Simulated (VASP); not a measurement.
Crystal: Hf3Ti.

```
Hf Ti
1.0
     4.15176    0.00000    0.00000
     0.00000    4.15176    0.00000
     0.00000    0.00000    4.15176
Hf Ti
3 1
Direct
  0.00000 0.50000 0.50000
  0.50000 0.00000 0.50000
  0.50000 0.50000 0.00000
  0.00000 0.00000 0.00000
```

- Program: VASP 6.6.1
- Task: relaxation of cell and atoms
- Functional: PBE
- Potentials or basis: VASP PAW PBE potentials, release 64 (Hf_pv, Ti_sv)
- Cutoff: 600 eV
- k mesh: 4 × 4 × 4
- Occupations: gaussian, width 0.1 eV
- Spin: no spin polarisation

At the start: pressure 23.9 GPa; volume 17.89 Å³/atom.

Task: Where does the relaxation end?

Result: Over 4 steps the energy falls by 217.9 meV/atom and the volume is 21.27 Å³/atom (+18.9 %); space group Pm-3m (No. 221, to 0.1 Å) before and after.

The path:
| step | energy change (eV) | largest force (eV/Å) | pressure (GPa) | volume (Å³) |
| --- | --- | --- | --- | --- |
| 1 | 0.0000 | 0.0000 | 23.94 | 71.56 |
| 2 | 0.0565 | 0.0000 | -14.50 | 102.97 |
| 3 | -0.8709 | 0.0000 | -0.50 | 85.45 |
| 4 | -0.8715 | 0.0000 | -0.07 | 85.09 |

Final structure:
```cif
data_structure
_symmetry_space_group_name_H-M 'P 1'
_symmetry_Int_Tables_number 1
_cell_length_a 4.3984
_cell_length_b 4.3984
_cell_length_c 4.3984
_cell_angle_alpha 90.000
_cell_angle_beta 90.000
_cell_angle_gamma 90.000
_cell_volume 85.09
loop_
_atom_site_label
_atom_site_type_symbol
_atom_site_fract_x
_atom_site_fract_y
_atom_site_fract_z
_atom_site_occupancy
Hf1 Hf 0.00000 0.50000 0.50000 1
Hf2 Hf 0.50000 0.00000 0.50000 1
Hf3 Hf 0.50000 0.50000 0.00000 1
Ti1 Ti 0.00000 0.00000 0.00000 1
```

Caveat: the k points lie up to 0.36 Å⁻¹ apart in the final cell, too coarse for converged energies and pressures of a metal; the volume moved by over 15 % at a fixed basis, so the end points are rough.

Run time: the PBE cell relaxation behind this (4 atoms in its input) took 2.5 min on one MPI rank of AMD EPYC 9R14 (Zen 4). The command was `mpirun -np 1 vasp_std > vasp.out`. The host was shared with other jobs.

A closer look at the VASP input:

There is a warning in the output of the VASP run above:

```
Your highest band is occupied at some k-points! Unless you are
performing a calculation for an insulator or semiconductor, without
unoccupied bands, you have included TOO FEW BANDS!! Please increase
the parameter NBANDS in file INCAR to ensure that the highest band
is unoccupied at all k-points. It is always recommended to include
a few unoccupied bands to accelerate the convergence of
molecular-dynamics runs (even for insulators or semiconductors),
since the presence of unoccupied bands improves wavefunction
prediction and helps to suppress 'band-crossings'.
```

With 25 bands the highest one wasn't always empty. A run without an empty band can't tell whether further states should be occupied, and if they should, its results are off.

So the calculation was run again with this line in the INCAR, and nothing else changed:

```
NBANDS = 35
```

The warning no longer appears.

|  | first run | second run |
| --- | --- | --- |
| relaxed volume per atom (Å³) | 21.27 | 21.27 |
| relaxed length of the first cell vector (Å) | 4.398 | 4.398 |

Here the values hardly move, which could only be known by checking.

Both runs used VASP 6.6.1, the later one in a build with local bug fixes. The second took 110 s on one core of an Intel Xeon 6975P-C, on a shared host.
